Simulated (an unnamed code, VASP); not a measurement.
## Si in VASP and in the unnamed code

INCAR

```
SYSTEM = Si
PREC = Accurate
ENCUT = 600
EDIFF = 1E-6
ISMEAR = -1
SIGMA = 0.1
LREAL = .FALSE.
LASPH = .TRUE.
NELM = 100
ALGO = Normal
ISIF = 3
LWAVE = .FALSE.
LCHARG = .FALSE.
GGA = PE
IBRION = 2
NSW = 80
EDIFFG = -0.01
```

The input KPOINTS:

```
Automatic mesh
0
G
  13 13 4
  0 0 0
```

Contents of POSCAR:

```
Si
1.0
    2.7691764586      0.0000000000      0.0000000000
   -1.3845882293      2.3981771607      0.0000000000
    0.0000000000      0.0000000000      9.0441303138
Si
4
Direct
    0.0000000000      0.0000000000      0.0000000000
    0.0000000000      0.0000000000      0.5000000000
    0.3333333333      0.6666666667      0.2500000000
    0.6666666667      0.3333333333      0.7500000000
```

Input for the unnamed code:

```yaml
crystal:
  lattice:
    - [2.7691764586, 0.0, 0.0]
    - [-1.3845882293, 2.3981771607, 0.0]
    - [0.0, 0.0, 9.0441303138]
  atoms:
    - { symbol: Si, position: [0.0, 0.0, 0.0] }
    - { symbol: Si, position: [0.0, 0.0, 0.5] }
    - { symbol: Si, position: [0.3333333333, 0.6666666667, 0.25] }
    - { symbol: Si, position: [0.6666666667, 0.3333333333, 0.75] }
hamiltonian:
  xc: pbe
  pseudopotentials:
    kind: paw
    paw:
      Si: "pseudopotentials/Si.paw"
basis:
  ecutwfc: 420
  fft_grid_basis: typed
kpoints:
  mp_grid: { grid: [13, 13, 4], shift: [0, 0, 0] }
magnetization:
  spin_polarized: false
scf:
  occupations: { method: fermi_dirac, width: 0.1 }
relax:
  max_steps: 60
  f_tol: 0.01
  cell: {}
```

Alike in both runs: task relaxation of cell and atoms; functional PBE; k mesh 13 × 13 × 4; occupations fermi-dirac, width 0.1 eV; no spin polarisation.

|  | VASP | unnamed code |
| --- | --- | --- |
| version | VASP 6.6.1 | unnamed code |
| potentials or method | VASP PAW PBE potentials, release 64 (Si), cutoff 600 eV | plane waves (420 eV) with PAW, scalar-relativistic |
| valence electrons in the cell | 16 | 16 |

VASP gave:

```
relaxed volume (Å³/atom)                                     : 14.42
relaxed cell length with the largest relative difference (Å) : 2.718
```

**Question.** Estimate the unnamed code's values.

**Answer.** Relaxed volume (Å³/atom): 14.44; relaxed cell length with the largest relative difference (Å): 2.719.

Noted on VASP's run: too few bands were computed for a metal, which may touch its energy and stress.

Checking the settings:

The output of the VASP run above holds a warning:

```
Your highest band is occupied at some k-points! Unless you are
performing a calculation for an insulator or semiconductor, without
unoccupied bands, you have included TOO FEW BANDS!! Please increase
the parameter NBANDS in file INCAR to ensure that the highest band
is unoccupied at all k-points. It is always recommended to include
a few unoccupied bands to accelerate the convergence of
molecular-dynamics runs (even for insulators or semiconductors),
since the presence of unoccupied bands improves wavefunction
prediction and helps to suppress 'band-crossings'.
```

With 12 bands the highest one wasn't always empty. A run without an empty band can't tell whether further states should be occupied, and if they should, its results are off.

So the calculation was run again with this line in the INCAR, all else as before:

```
NBANDS = 18
```

The warning no longer appears.

|  | first run | second run |
| --- | --- | --- |
| relaxed volume per atom (Å³) | 14.42 | 14.42 |
| relaxed length of the first cell vector (Å) | 2.718 | 2.718 |

Here the values hardly move, which could only be known by checking.

Both runs used VASP 6.6.1, the later one in a build with local bug fixes.
